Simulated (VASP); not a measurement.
# Driving VASP from ASE on Bi2TeSe2 (Skippenite), part 3 of 4

Do ASE scripts that read Bi2TeSe2 (Skippenite) from different structure formats give one answer, and do several routes find one equilibrium volume? All runs use r2SCAN. Left out of this account: 1 further run (self-consistent run: a reference on another mesh). The start is a cell from a database of measured crystal structures.

VASP 6.6.1; r2SCAN; plane waves and PAW (Bi_d, Te, Se).

So far. Step 2 (Self-consistent run (r2SCAN, through ASE)): The pressure is 3.78 GPa and the largest force 2.041 eV/Å, so the cell is not at a minimum at these settings. Step 3 (Self-consistent run (r2SCAN, through ASE), try 2): The energy lies -0.86 meV an atom from the first script, since this cell and mesh sample the zone at other points.

**4. Full relaxation (r2SCAN, through ASE)**

System of this step: Bi2TeSe2 (Skippenite). Symmetry: R-3m, No. 166, trigonal system. Conventional cell: a = 4.183 Å, b = 4.183 Å, c = 29.137 Å, α = 90.00°, β = 90.00°, γ = 120.00°. Bi has 3 Se at 2.93 Å and 3 Te at 3.06 Å nearest. Nearest to Te lie 6 Bi at 3.06 Å. Se has 3 Bi at 2.93 Å nearest. Farther neighbours and most contacts between anions are not listed.

Properties are meant for the cell that this level of theory prefers, so cell and atoms are relaxed first (ISIF = 3) until forces and stress are small; EDIFFG sets the threshold.

File run.py:

```python
import numpy as np
from ase.calculators.vasp import Vasp
from ase import Atoms

atoms = Atoms(['Bi', 'Bi', 'Te', 'Se', 'Se'],
              cell=[[2.0915, 3.62258426, 0.0], [-2.0915, 3.62258426, 0.0], [0.0, -2.41505618, 9.71233333]],
              scaled_positions=[[0.39806, 0.39806, 0.19418], [0.60194, 0.60194, 0.80582], [0.0, 0.0, 0.0], [0.2116, 0.2116, 0.6348], [0.7884, 0.7884, 0.3652]],
              pbc=True)

calc = Vasp(
    xc='r2scan',
    pp='PBE',
    prec='Accurate',
    encut=400,
    ediff=1e-06,
    nelm=100,
    ismear=-1,
    sigma=0.05,
    lreal=False,
    algo='Normal',
    lasph=True,
    nbands=30,
    lorbit=11,
    lwave=False,
    lcharg=False,
    kpar=4,
    ibrion=2,
    nsw=60,
    isif=3,
    ediffg=-0.01,
    pp_version='64',
    setups={'Bi': '_d', 'Te': '', 'Se': ''},
    kpts=(7, 7, 7),
    gamma=True,
    txt='vasp.out',
)
atoms.calc = calc

print("energy (eV):", round(atoms.get_potential_energy(), 6))
print("Fermi level (eV):", round(calc.get_fermi_level(), 4))
print("forces (eV/A):")
print(np.round(atoms.get_forces(), 4))
print("stress (GPa, Voigt, tension positive):", np.round(atoms.get_stress() * 160.21766, 3))
print("cell (A, degrees):", np.round(atoms.cell.cellpar(), 4))
print("volume (A^3):", round(atoms.get_volume(), 4))
print("positions:")
print(np.round(atoms.get_scaled_positions(), 5))
```

The projector-augmented-wave data sets are Bi_d, Te and Se (PBE family, release 64).

Started as:

```
export ASE_VASP_COMMAND="mpirun -np 4 vasp_std"
python run.py
```

Log:

```text
energy (eV): -172.730642
Fermi level (eV): 4.8857
forces (eV/A):
[[ 0.      0.     -0.0013]
 [ 0.     -0.      0.0013]
 [-0.     -0.      0.    ]
 [-0.     -0.      0.0081]
 [-0.      0.     -0.0081]]
stress (GPa, Voigt, tension positive): [ 0.005  0.005 -0.012  0.    -0.    -0.   ]
cell (A, degrees): [  4.2572   4.2572  10.408  101.8011 101.8011  60.    ]
volume (A^3): 158.7387
positions:
[[0.40344 0.40344 0.21031]
 [0.59656 0.59656 0.78969]
 [1.      1.      1.     ]
 [0.21393 0.21393 0.64178]
 [0.78607 0.78607 0.35822]]
```

The job ended after 16 min (4 MPI ranks of Intel Xeon Platinum 8259CL at 2.50GHz (Skylake/Cascade Lake), shared host; peak memory 1.3 GiB; 63 min of CPU time).

The INCAR that ASE wrote:

```
ENCUT = 400.000000
SIGMA = 0.050000
EDIFF = 1.00e-06
EDIFFG = -1.00e-02
ALGO = Normal
METAGGA = R2SCAN
PREC = Accurate
IBRION = 2
ISIF = 3
ISMEAR = -1
KPAR = 4
LORBIT = 11
NBANDS = 30
NELM = 100
NSW = 60
LASPH = .TRUE.
LCHARG = .FALSE.
LWAVE = .FALSE.
LREAL = .FALSE.
```

ASE turned this into the KPOINTS:

```
KPOINTS created by Atomic Simulation Environment
0
Gamma
7 7 7
0 0 0
```

vasp.out:

```text
[banner, memory and clock lines left out]
running    4 mpi-ranks, on    1 nodes
 distrk:  each k-point on    1 cores,    4 groups
 distr:  one band on    1 cores,    1 groups

 POSCAR found type information on POSCAR BiTeSe
 POSCAR found :  3 types and       5 ions
 [... a notice as in an earlier step ...]

 LDA part: xc-table for (None), standard interpolation
 POSCAR, INCAR and KPOINTS ok, starting setup
 FFT: planning ... GRIDC
 FFT: planning ... GRID_SOFT
 FFT: planning ... GRID
 WAVECAR not read
 entering main loop
       N       E                     dE             d eps       ncg     rms          rms(c)
DAV:   1     0.270495981863E+03    0.27050E+03   -0.20048E+04  2640   0.138E+03
DAV:   2    -0.134772617183E+03   -0.40527E+03   -0.39200E+03  2804   0.387E+02
DAV:   3    -0.181085121164E+03   -0.46313E+02   -0.44189E+02  3438   0.147E+02
DAV:   4    -0.183000644798E+03   -0.19155E+01   -0.19022E+01  3140   0.316E+01
DAV:   5    -0.183069396456E+03   -0.68752E-01   -0.68708E-01  3716   0.575E+00    0.634E+00
DAV:   6    -0.172116320748E+03    0.10953E+02   -0.34869E+00  3310   0.233E+01    0.500E+00
DAV:   7    -0.172218507223E+03   -0.10219E+00   -0.71339E-01  2904   0.425E+00    0.307E+00
DAV:   8    -0.172245309875E+03   -0.26803E-01   -0.12466E-01  3474   0.287E+00    0.916E-01
DAV:   9    -0.172246380484E+03   -0.10706E-02   -0.15156E-02  3144   0.829E-01    0.548E-01
DAV:  10    -0.172246074830E+03    0.30565E-03   -0.40019E-03  3112   0.417E-01    0.279E-01
DAV:  11    -0.172246245438E+03   -0.17061E-03   -0.68589E-04  3056   0.200E-01    0.714E-02
DAV:  12    -0.172246226110E+03    0.19328E-04   -0.56013E-05  3138   0.523E-02    0.256E-02
DAV:  13    -0.172246241688E+03   -0.15578E-04   -0.25301E-05  2924   0.341E-02    0.161E-02
DAV:  14    -0.172246242071E+03   -0.38305E-06   -0.40221E-06  2660   0.156E-02
   1 F= -.17224624E+03 E0= -.17224624E+03  d E =-.172246E+03
 curvature:   0.00 expect dE= 0.000E+00 dE for cont linesearch  0.000E+00
 trial: gam= 0.00000 g(F)=  0.449E+00 g(S)=  0.350E+00 ort = 0.000E+00 (trialstep = 0.100E+01)
 search vector abs. value=  0.799E+00
 bond charge predicted
       N       E                     dE             d eps       ncg     rms          rms(c)
DAV:   1    -0.174742468038E+03   -0.24962E+01   -0.32618E+02  3298   0.190E+02    0.100E+01
DAV:   2    -0.173269368506E+03    0.14731E+01   -0.14513E+01  3208   0.380E+01    0.466E+00
DAV:   3    -0.172616900991E+03    0.65247E+00   -0.42934E+00  3292   0.205E+01    0.972E-01
DAV:   4    -0.172626123531E+03   -0.92225E-02   -0.18564E-01  2946   0.315E+00    0.686E-01
DAV:   5    -0.172629240592E+03   -0.31171E-02   -0.28838E-02  3370   0.115E+00    0.402E-01
DAV:   6    -0.172629689330E+03   -0.44874E-03   -0.52411E-03  3438   0.758E-01    0.167E-01
DAV:   7    -0.172629845906E+03   -0.15658E-03   -0.15461E-03  2922   0.275E-01    0.812E-02
DAV:   8    -0.172629883194E+03   -0.37288E-04   -0.20131E-04  2988   0.129E-01    0.398E-02
DAV:   9    -0.172629881546E+03    0.16483E-05   -0.35718E-05  3100   0.516E-02    0.984E-03
DAV:  10    -0.172629879929E+03    0.16164E-05   -0.13222E-05  3394   0.307E-02    0.400E-03
DAV:  11    -0.172629880738E+03   -0.80866E-06   -0.12467E-06  1726   0.113E-02
   2 F= -.17262988E+03 E0= -.17262988E+03  d E =-.383639E+00
[... from here on, the cycles between the ionic steps are left out ...]
   3 F= -.17262994E+03 E0= -.17262994E+03  d E =-.383702E+00
   4 F= -.17272697E+03 E0= -.17272697E+03  d E =-.970266E-01
   5 F= -.17272806E+03 E0= -.17272806E+03  d E =-.981133E-01
   6 F= -.17272802E+03 E0= -.17272802E+03  d E =-.980725E-01
   7 F= -.17272983E+03 E0= -.17272983E+03  d E =-.181081E-02
   8 F= -.17273012E+03 E0= -.17273012E+03  d E =-.210691E-02
   9 F= -.17273045E+03 E0= -.17273045E+03  d E =-.329725E-03
  10 F= -.17273047E+03 E0= -.17273047E+03  d E =-.342640E-03
  11 F= -.17273047E+03 E0= -.17273046E+03  d E =-.341918E-03
  12 F= -.17273059E+03 E0= -.17273059E+03  d E =-.126912E-03
  13 F= -.17273063E+03 E0= -.17273063E+03  d E =-.161638E-03
  14 F= -.17273063E+03 E0= -.17273063E+03  d E =-.162260E-03
 curvature:  -0.98 expect dE=-0.146E-04 dE for cont linesearch -0.117E-06
 ZBRENT: accuracy reached
 trial: gam= 0.08319 g(F)=  0.138E-04 g(S)=  0.109E-05 ort = 0.439E-05 (trialstep = 0.126E+01)
 search vector abs. value=  0.167E-04
 bond charge predicted
       N       E                     dE             d eps       ncg     rms          rms(c)
DAV:   1    -0.172730647266E+03   -0.19627E-04   -0.39289E-03  3440   0.411E-01    0.271E-02
DAV:   2    -0.172730645768E+03    0.14978E-05   -0.11699E-04  2932   0.910E-02    0.127E-02
DAV:   3    -0.172730642417E+03    0.33513E-05   -0.15136E-05  3220   0.391E-02    0.349E-03
DAV:   4    -0.172730642938E+03   -0.52170E-06   -0.11142E-06  1476   0.984E-03
  15 F= -.17273064E+03 E0= -.17273064E+03  d E =-.153506E-04
 trial-energy change:   -0.000015  1 .order   -0.000016   -0.000019   -0.000013
 step:   3.6196(harm=  3.6196)  dis= 0.00182  next Energy=  -172.730655 (dE=-0.276E-04)
 reached required accuracy - stopping structural energy minimisation
```

OUTCAR, selected parts (step 4):

```text
  LATTYP: Found a trigonal (rhomboedric) cell.
 ALAT       =    10.0080924769
 COS(alpha) =     0.9126539815

The static configuration has the point symmetry D_3d.

 Found     44 irreducible k-points:

   NELECT =      48.0000    total number of electrons

 E-fermi :   4.8857

 k-point     1 :       0.0000    0.0000    0.0000
  band No.  band energies     occupation
    ...
     20       2.6748      2.00000
     21       2.6748      2.00000
     22       3.8653      2.00000
     23       3.8653      2.00000
     24       4.3452      1.99996
     25       5.4320      0.00004
     26       6.0437      0.00000
     27       6.0437      0.00000
     28       7.0029      0.00000
     29       7.2494      0.00000
    ...

 k-point     2 :       0.1429   -0.0000    0.0000
  band No.  band energies     occupation
    ...
     20       2.5185      2.00000
     21       3.3185      2.00000
     22       3.6684      2.00000
     23       3.7643      2.00000
     24       3.9330      2.00000
     25       5.8884      0.00000
     26       6.5123      0.00000
     27       6.5344      0.00000
     28       6.8909      0.00000
     29       7.3896      0.00000
    ...

  Total       -0.0051523     -0.0051523      0.0121357      0.0000000     -0.0000000      0.0000000
  in kB       -0.0520035     -0.0520035      0.1224874      0.0000000     -0.0000000      0.0000000
  external PRESSURE =       0.0061601 kB  Pullay stress =       0.0000000 kB

  energy-cutoff  :      400.00
  volume of cell :      158.74
      direct lattice vectors                 reciprocal lattice vectors
     2.128591706  3.686828978 -0.000000000     0.234897091  0.135617899  0.032958788
    -2.128591706  3.686828978 -0.000000000    -0.234897091  0.135617899  0.032958788
    -0.000000000 -2.457885993 10.113640527    -0.000000000  0.000000000  0.098876364

 POSITION                                       TOTAL-FORCE (eV/Angst)
 -----------------------------------------------------------------------------------
     -0.00000      2.45789      2.12702         0.000000      0.000000     -0.001309
     -0.00000      2.45789      7.98662         0.000000     -0.000000      0.001309
     -0.00000      4.91577     10.11364        -0.000000     -0.000000      0.000000
     -0.00000     -0.00000      6.49070        -0.000000     -0.000000      0.008120
     -0.00000      4.91577      3.62295        -0.000000      0.000000     -0.008120
 -----------------------------------------------------------------------------------
    total drift:                               -0.000000      0.000000     -0.000000

  FREE ENERGIE OF THE ION-ELECTRON SYSTEM (eV)
  ---------------------------------------------------
  free  energy   TOTEN  =      -172.7306429382 eV

  energy  without entropy=     -172.7306420124  energy(sigma->0) =     -172.73064248

 reached required accuracy - stopping structural energy minimisation

 total charge
# of ion       s       p       d       tot
------------------------------------------
    1        1.585   1.052   9.948  12.585
    2        1.585   1.052   9.948  12.585
    3        1.377   2.045   0.021   3.444
    4        1.484   2.310   0.020   3.813
    5        1.484   2.310   0.020   3.813
--------------------------------------------------
tot          7.515   8.768  19.957  36.241

[... 5 parts as in an earlier step ...]

[... 6 further parts left out ...]
```

The bonds form layers, held to each other by dispersion, which r2SCAN holds only at short range, so the spacing between them may come out too wide. The run keeps the 12 symmetry operations of its start, so it cannot find a distortion of lower symmetry.

Relaxation path:

| step | energy less that of the first step (eV) | largest force (eV/Å) | pressure (GPa) | volume (Å³) |
| --- | --- | --- | --- | --- |
| 1 | 0.0000 | 2.0407 | 3.78 | 147.17 |
| 2 | -0.3836 | 0.7891 | -1.91 | 162.48 |
| 3 | -0.3837 | 0.7810 | -1.90 | 162.59 |
| 4 | -0.4807 | 0.0996 | 0.44 | 157.73 |
| 5 | -0.4818 | 0.0397 | 0.22 | 158.18 |
| 6 | -0.4818 | 0.0560 | 0.15 | 158.27 |
| 7 | -0.4836 | 0.0107 | -0.03 | 158.82 |
| 8 | -0.4839 | 0.0223 | -0.14 | 159.23 |
| 9 | -0.4842 | 0.0436 | 0.03 | 158.75 |
| 10 | -0.4842 | 0.0398 | 0.01 | 158.83 |
| 11 | -0.4842 | 0.0381 | 0.00 | 158.85 |
| 12 | -0.4844 | 0.0178 | -0.01 | 158.81 |
| 13 | -0.4844 | 0.0119 | -0.01 | 158.77 |
| 14 | -0.4844 | 0.0114 | -0.01 | 158.78 |
| 15 | -0.4844 | 0.0081 | 0.00 | 158.74 |

| conventional cell, symmetrised | before | after | change |
| --- | --- | --- | --- |
| a (Å) | 4.183 | 4.257 | +1.8 % |
| b (Å) | 4.183 | 4.257 | +1.8 % |
| c (Å) | 29.137 | 30.341 | +4.1 % |
| volume (Å³/atom) | 29.43 | 31.75 | +7.9 % |

The atoms that moved most (Å, as changes of fractional coordinates times the final cell):

| atom | dx | dy | dz | length |
| --- | --- | --- | --- | --- |
| Bi2 | 0.000 | 0.000 | -0.163 | 0.163 |
| Bi1 | 0.000 | 0.000 | 0.163 | 0.163 |
| Se5 | 0.000 | 0.000 | -0.071 | 0.071 |
| Se4 | 0.000 | 0.000 | 0.071 | 0.071 |

Final coordinates:

```
Bi Te Se
1.0
     2.12859    3.68683    0.00000
    -2.12859    3.68683    0.00000
     0.00000   -2.45789   10.11364
Bi Te Se
2 1 2
Direct
  0.40344 0.40344 0.21031
  0.59656 0.59656 0.78969
  0.00000 0.00000 0.00000
  0.21393 0.21393 0.64178
  0.78607 0.78607 0.35822
```

This step gave:

```
electrons                       : 48
bands                           : 30
irreducible k-points            : 44
free energy (TOTEN)             : -172.7306 eV
Fermi energy                    : 4.886 eV
pressure                        : 6.16e-4 GPa
SCF cycles over all ionic steps : 96
gap on the k-mesh               : 1.087 eV
least direct gap on the k-mesh  : 1.087 eV
```

It ends with a largest force of 0.008 eV/Å and a pressure of 0.00 GPa.

**5. Equation of state by an ASE loop (r2SCAN)**

An ASE loop scales the volume and fits the energies, which gives the bulk modulus from energies alone.

File run.py:

```python
import numpy as np
from ase.calculators.vasp import Vasp
from ase.io import read
from ase.eos import EquationOfState
from ase.units import GPa

atoms = read('structure.vasp')

calc = Vasp(
    xc='r2scan',
    pp='PBE',
    prec='Accurate',
    encut=400,
    ediff=1e-06,
    nelm=100,
    ismear=-1,
    sigma=0.05,
    lreal=False,
    algo='Normal',
    lasph=True,
    nbands=30,
    lorbit=11,
    lwave=False,
    lcharg=False,
    kpar=4,
    isif=2,
    pp_version='64',
    setups={'Bi': '_d', 'Te': '', 'Se': ''},
    kpts=(7, 7, 7),
    gamma=True,
    txt='vasp.out',
)
atoms.calc = calc

cell, volumes, energies = atoms.get_cell(), [], []
for x in [0.94, 0.96, 0.98, 1.0, 1.02, 1.04, 1.06]:
    atoms.set_cell(cell * x ** (1 / 3), scale_atoms=True)
    volumes.append(atoms.get_volume())
    energies.append(atoms.get_potential_energy())
    print(f"{x:.2f}  V = {volumes[-1]:.4f} A^3  E = {energies[-1]:.6f} eV")
v0, e0, b0 = EquationOfState(volumes, energies, eos="birchmurnaghan").fit()
print(f"V0 = {v0:.4f} A^3  E0 = {e0:.6f} eV  B0 = {b0 / GPa:.2f} GPa")
```

File structure.vasp:

```
Bi2TeSe2
1.0
    2.0915000000      3.6225842640      0.0000000000
   -2.0915000000      3.6225842640      0.0000000000
    0.0000000000     -2.4150561760      9.7123333333
Bi Te Se
2 1 2
Direct
    0.3980600000      0.3980600000      0.1941800000
    0.6019400000      0.6019400000      0.8058200000
    0.0000000000      0.0000000000      0.0000000000
    0.2116000000      0.2116000000      0.6348000000
    0.7884000000      0.7884000000      0.3652000000
```

Log:

```text
<dir> UserWarning: The minimum volume of your fit is not in your volumes.  You may not have a minimum in your dataset!
  warnings.warn(
0.94  V = 138.3432 A^3  E = -171.897229 eV
0.96  V = 141.2867 A^3  E = -172.046012 eV
0.98  V = 144.2301 A^3  E = -172.161224 eV
1.00  V = 147.1736 A^3  E = -172.246240 eV
1.02  V = 150.1171 A^3  E = -172.304013 eV
1.04  V = 153.0606 A^3  E = -172.337361 eV
1.06  V = 156.0040 A^3  E = -172.348530 eV
V0 = 156.1360 A^3  E0 = -172.348557 eV  B0 = 57.24 GPa
```

Run time: 14 min. Hardware: 4 MPI ranks; peak memory 1.2 GiB.

The INCAR that ASE wrote:

```
ENCUT = 400.000000
SIGMA = 0.050000
EDIFF = 1.00e-06
ALGO = Normal
METAGGA = R2SCAN
PREC = Accurate
ISIF = 2
ISMEAR = -1
KPAR = 4
LORBIT = 11
NBANDS = 30
NELM = 100
LASPH = .TRUE.
LCHARG = .FALSE.
LWAVE = .FALSE.
LREAL = .FALSE.
```

ASE turned this into the KPOINTS:

```
KPOINTS created by Atomic Simulation Environment
0
Gamma
7 7 7
0 0 0
```

VASP's own log, vasp.out (the last of its runs):

```text
[banner, memory and clock lines left out]
running    4 mpi-ranks, on    1 nodes
 distrk:  each k-point on    1 cores,    4 groups
 distr:  one band on    1 cores,    1 groups

 POSCAR found type information on POSCAR BiTeSe
 POSCAR found :  3 types and       5 ions
 [... a notice as in an earlier step ...]

 LDA part: xc-table for (None), standard interpolation
 POSCAR, INCAR and KPOINTS ok, starting setup
 FFT: planning ... GRIDC
 FFT: planning ... GRID_SOFT
 FFT: planning ... GRID
 WAVECAR not read
 WARNING: random wavefunctions but no delay for mixing, default for NELMDL
 entering main loop
       N       E                     dE             d eps       ncg     rms          rms(c)
DAV:   1     0.265670203580E+03    0.26567E+03   -0.19925E+04  2648   0.134E+03
DAV:   2    -0.135689377745E+03   -0.40136E+03   -0.38747E+03  2838   0.378E+02
DAV:   3    -0.181445934771E+03   -0.45757E+02   -0.43741E+02  3440   0.145E+02
DAV:   4    -0.183255613880E+03   -0.18097E+01   -0.17964E+01  3256   0.308E+01
DAV:   5    -0.183312247976E+03   -0.56634E-01   -0.56614E-01  3582   0.533E+00    0.585E+00
DAV:   6    -0.172209225696E+03    0.11103E+02   -0.36329E+00  3296   0.235E+01    0.464E+00
DAV:   7    -0.172316453686E+03   -0.10723E+00   -0.70456E-01  2934   0.426E+00    0.284E+00
DAV:   8    -0.172346013191E+03   -0.29560E-01   -0.13631E-01  3346   0.285E+00    0.916E-01
DAV:   9    -0.172348414118E+03   -0.24009E-02   -0.13611E-02  3110   0.829E-01    0.544E-01
DAV:  10    -0.172348297422E+03    0.11670E-03   -0.40635E-03  3076   0.422E-01    0.255E-01
DAV:  11    -0.172348527529E+03   -0.23011E-03   -0.65952E-04  3108   0.184E-01    0.683E-02
DAV:  12    -0.172348510738E+03    0.16790E-04   -0.49341E-05  3144   0.465E-02    0.237E-02
DAV:  13    -0.172348531608E+03   -0.20870E-04   -0.35662E-05  2826   0.375E-02    0.163E-02
DAV:  14    -0.172348531478E+03    0.13055E-06   -0.24271E-06  2390   0.131E-02
   1 F= -.17234853E+03 E0= -.17234853E+03  d E =-.393560E-05
```

From OUTCAR (step 5):

```text
   ENCUT  =  400.0 eV  29.40 Ry    5.42 a.u.   6.96  6.96 16.64*2*pi/ulx,y,z

   NELECT =      48.0000    total number of electrons

 E-fermi :   5.0847

 k-point     1 :       0.0000    0.0000    0.0000
  band No.  band energies     occupation
    ...
     20       3.2135      2.00000
     21       3.2135      2.00000
     22       3.7716      2.00000
     23       3.7716      2.00000
     24       4.6916      1.99923
     25       5.4681      0.00093
     26       5.8531      0.00000
     27       5.8532      0.00000
     28       7.1774      0.00000
     29       7.4804      0.00000
    ...

  Total       -0.0832439     -0.0832439      0.0865426      0.0000000     -0.0000000      0.0000000
  in kB       -0.8549236     -0.8549236      0.8888009      0.0000000     -0.0000000      0.0000000
  external PRESSURE =      -0.2736821 kB  Pullay stress =       0.0000000 kB

 POSITION                                       TOTAL-FORCE (eV/Angst)
 -----------------------------------------------------------------------------------
      0.00000      2.46242      1.92293         0.000000     -0.000000      1.921962
      0.00000      2.46242      7.97989         0.000000      0.000000     -1.921962
      0.00000      0.00000      0.00000         0.000000      0.000000      0.000000
      0.00000     -0.00000      6.28631         0.000000     -0.000000      1.039260
      0.00000      4.92484      3.61651         0.000000      0.000000     -1.039260
 -----------------------------------------------------------------------------------
    total drift:                               -0.000000     -0.000000      0.000000

  FREE ENERGIE OF THE ION-ELECTRON SYSTEM (eV)
  ---------------------------------------------------
  free  energy   TOTEN  =      -172.3485314777 eV

  energy  without entropy=     -172.3485275421  energy(sigma->0) =     -172.34852951

[... 3 parts as in an earlier step ...]

[... 13 further parts left out ...]
```

The minimum lies outside the volumes of the loop, so the fit is an extrapolation and is not used; the loop should be centred on a relaxed cell.

**Going back: the volumes don't enclose the minimum**

The output of the script in step 5 has a warning from the fit:

```text
UserWarning: The minimum volume of your fit is not in your volumes.  You may not have a minimum in your dataset!
```

The volumes run from 138.34 to 156.00 Å³, and the fitted minimum lies outside them, so V0 and B0 are extrapolated. The series was run again and carried on in the same steps to larger cells, 26 single points in all with the same INCAR and KPOINTS. As before, the given cell is only scaled. These are the seven round the lowest energy:

| volume (Å³) | energy (eV) |
| --- | --- |
| 147.1735 | -172.246237 |
| 150.1170 | -172.304011 |
| 153.0605 | -172.337361 |
| 156.0040 | -172.348530 |
| 158.9475 | -172.339774 |
| 161.8910 | -172.313117 |
| 164.8345 | -172.270275 |

A Birch-Murnaghan fit through them gives V0 = 156.14 Å³ and B0 = 57.2 GPa, where the first fit had 156.14 Å³ and 57.2 GPa. The inner five points alone give 156.13 Å³ and 57.2 GPa, which shows how firm the fit is. The first series took 14 min, and the extended one 42 min. The first run was on 4 MPI ranks of Intel Xeon Platinum 8259CL at 2.50GHz (Skylake/Cascade Lake), shared host. The new runs used another build of VASP 6.6.1, on 4 MPI ranks of AMD EPYC (Zen 3) in a virtual machine, shared host.

(Part 3 of 4 ends here.)

[Lines on the potential files, build, host, timing and source positions are cut from VASP's logs without a mark.]

[Logs are printed without paths, hosts, clocks, repeated set-up lines and the standing remarks that a program may print on its own settings, such as how far it seeks lower states.]

[Hosts, paths, dates, database ids (printed as entryN), source tags and the programs' standing remarks are cut or masked in the printed files.]

[In band tables of VASP the shares of atoms and orbitals are scaled to a sum of 1 inside the atoms' spheres.]
